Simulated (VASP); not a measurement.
## Ru (a cell with a defect): single point with PBE

Crystal: Ru (a cell with a defect).

```xyz
15
Lattice="5.4831 0.0000 0.0000 -2.7415 4.7485 0.0000 0.0000 0.0000 8.7086" Properties=species:S:1:pos:R:3 pbc="T T T"
Ru    0.0153    1.5781    1.0939
Ru    1.3771    0.7489    3.2942
Ru    1.3769    0.7493    7.6025
Ru   -1.3648    3.9472    1.0935
Ru   -0.0222    3.1718    3.2940
Ru   -2.7224    6.3283    5.4481
Ru   -0.0221    3.1720    7.6022
Ru    2.7387    1.5782    1.0940
Ru    4.1185    0.7814    3.2825
Ru    2.7352    1.5810    5.4481
Ru    4.1184    0.7816    7.6137
Ru    1.3766    3.9363    1.0938
Ru    2.7756    3.1719    3.2941
Ru    1.3761    3.9323    5.4480
Ru    2.7753    3.1721    7.6022
```

| Quantity | Value |
| --- | --- |
| Program | VASP 6.6.1 |
| Task | single point |
| Functional | PBE |
| Potentials or basis | VASP PAW PBE potentials, release 64 (Ru_pv) |
| Cutoff | 400 eV |
| k mesh | 4 × 4 × 2 |
| Occupations | fermi-dirac, width 0.5 eV |
| Spin | no spin polarisation |

| Quantity | Value |
| --- | --- |
| Pressure | -6.5 GPa |
| Largest force | 0.022 eV/Å |
| Band gap on the k mesh | zero (band 105 reaches 11.90 eV, above the bottom of band 106 at 10.81 eV) |

Forces in eV/Å, atoms in the order of the input:
```
Ru  -0.017 -0.010  0.000
Ru  -0.002  0.005 -0.004
Ru  -0.001  0.004  0.001
Ru   0.002  0.000  0.003
Ru   0.003 -0.002 -0.003
Ru  -0.013 -0.011  0.000
Ru   0.002 -0.003  0.003
Ru   0.018 -0.009 -0.001
Ru  -0.002 -0.002  0.012
Ru   0.012 -0.010  0.000
Ru  -0.001 -0.002 -0.012
Ru   0.003  0.022  0.000
Ru  -0.005 -0.001 -0.003
Ru   0.003  0.020  0.000
Ru  -0.004 -0.001  0.002
```

Stress tensor (GPa, compression positive):
```
-5.66  0.01  0.00
 0.01 -5.67  0.00
 0.00  0.00 -8.04
```

Levels at points of the mesh, in eV from the Fermi level:
| k point | band 102 | band 103 | band 104 | band 105 | band 106 | band 107 | band 108 | band 109 | band 110 | band 111 |
| --- | --- | --- | --- | --- | --- | --- | --- | --- | --- | --- |
| (0.00, 0.00, 0.00) | 0.50 | 0.60 | 0.60 | 0.62 | 0.62 | 0.73 | 0.74 | 0.97 | 0.97 | 1.40 |
| (0.50, 0.00, 0.00) | -0.93 | -0.63 | -0.55 | -0.45 | -0.26 | -0.21 | -0.20 | 0.08 | 0.17 | 0.33 |
| (0.00, 0.50, 0.00) | -0.93 | -0.63 | -0.55 | -0.45 | -0.26 | -0.21 | -0.20 | 0.08 | 0.17 | 0.33 |
| (0.50, 0.50, 0.00) | -0.93 | -0.63 | -0.55 | -0.45 | -0.26 | -0.21 | -0.20 | 0.08 | 0.17 | 0.33 |
| (0.00, 0.00, 0.50) | 0.71 | 0.81 | 0.81 | 0.83 | 0.83 | 0.88 | 0.93 | 1.01 | 1.01 | 1.06 |
| (0.50, 0.00, 0.50) | -0.62 | -0.60 | -0.46 | -0.25 | -0.20 | -0.20 | -0.13 | 0.03 | 0.04 | 0.06 |
| (0.00, 0.50, 0.50) | -0.62 | -0.60 | -0.46 | -0.25 | -0.20 | -0.20 | -0.13 | 0.03 | 0.04 | 0.06 |
| (0.50, 0.50, 0.50) | -0.62 | -0.60 | -0.46 | -0.25 | -0.20 | -0.20 | -0.13 | 0.03 | 0.04 | 0.06 |

Wall time 31 min on 1 thread of Intel(R) Xeon(R) Platinum 8259CL CPU @ 2.50GHz (Skylake/Cascade Lake) (shared host), peak memory 0.42 GiB.

Caveat: the k points lie up to 0.36 Å⁻¹ apart.

Follow-up:

The output of the VASP run above holds a warning:

```
Your highest band is occupied at some k-points! Unless you are
performing a calculation for an insulator or semiconductor, without
unoccupied bands, you have included TOO FEW BANDS!! Please increase
the parameter NBANDS in file INCAR to ensure that the highest band
is unoccupied at all k-points. It is always recommended to include
a few unoccupied bands to accelerate the convergence of
molecular-dynamics runs (even for insulators or semiconductors),
since the presence of unoccupied bands improves wavefunction
prediction and helps to suppress 'band-crossings'.
```

With 118 bands the highest one wasn't always empty. A run without an empty band can't tell whether further states should be occupied, and if they should, its results are off.

The run was repeated with this line in the INCAR, and nothing else changed:

```
NBANDS = 166
```

The warning no longer appears.

|  | first run | second run |
| --- | --- | --- |
| energy per atom, σ → 0 (eV) | -9.0167 | -8.9927 |
| pressure (GPa) | -6.46 | -5.29 |
| largest force on an atom (eV/Å) | 0.022 | 0.005 |

With the change the energy per atom rises by 0.0240 eV and the pressure rises by 1.17 GPa. As far as this setting goes, the second run's values are the better ones. The other settings and the input cell are as before, and weren't tested.

Both runs used VASP 6.6.1, the later one in a build with local bug fixes that don't change this comparison. The second took 8.4 min on one core of an Intel Xeon 6975P-C, on a shared host.

The run was launched with:

```sh
cat potpaw_PBE.64/Ru_pv/POTCAR > POTCAR
mpirun -np 1 vasp_std > vasp.out
```
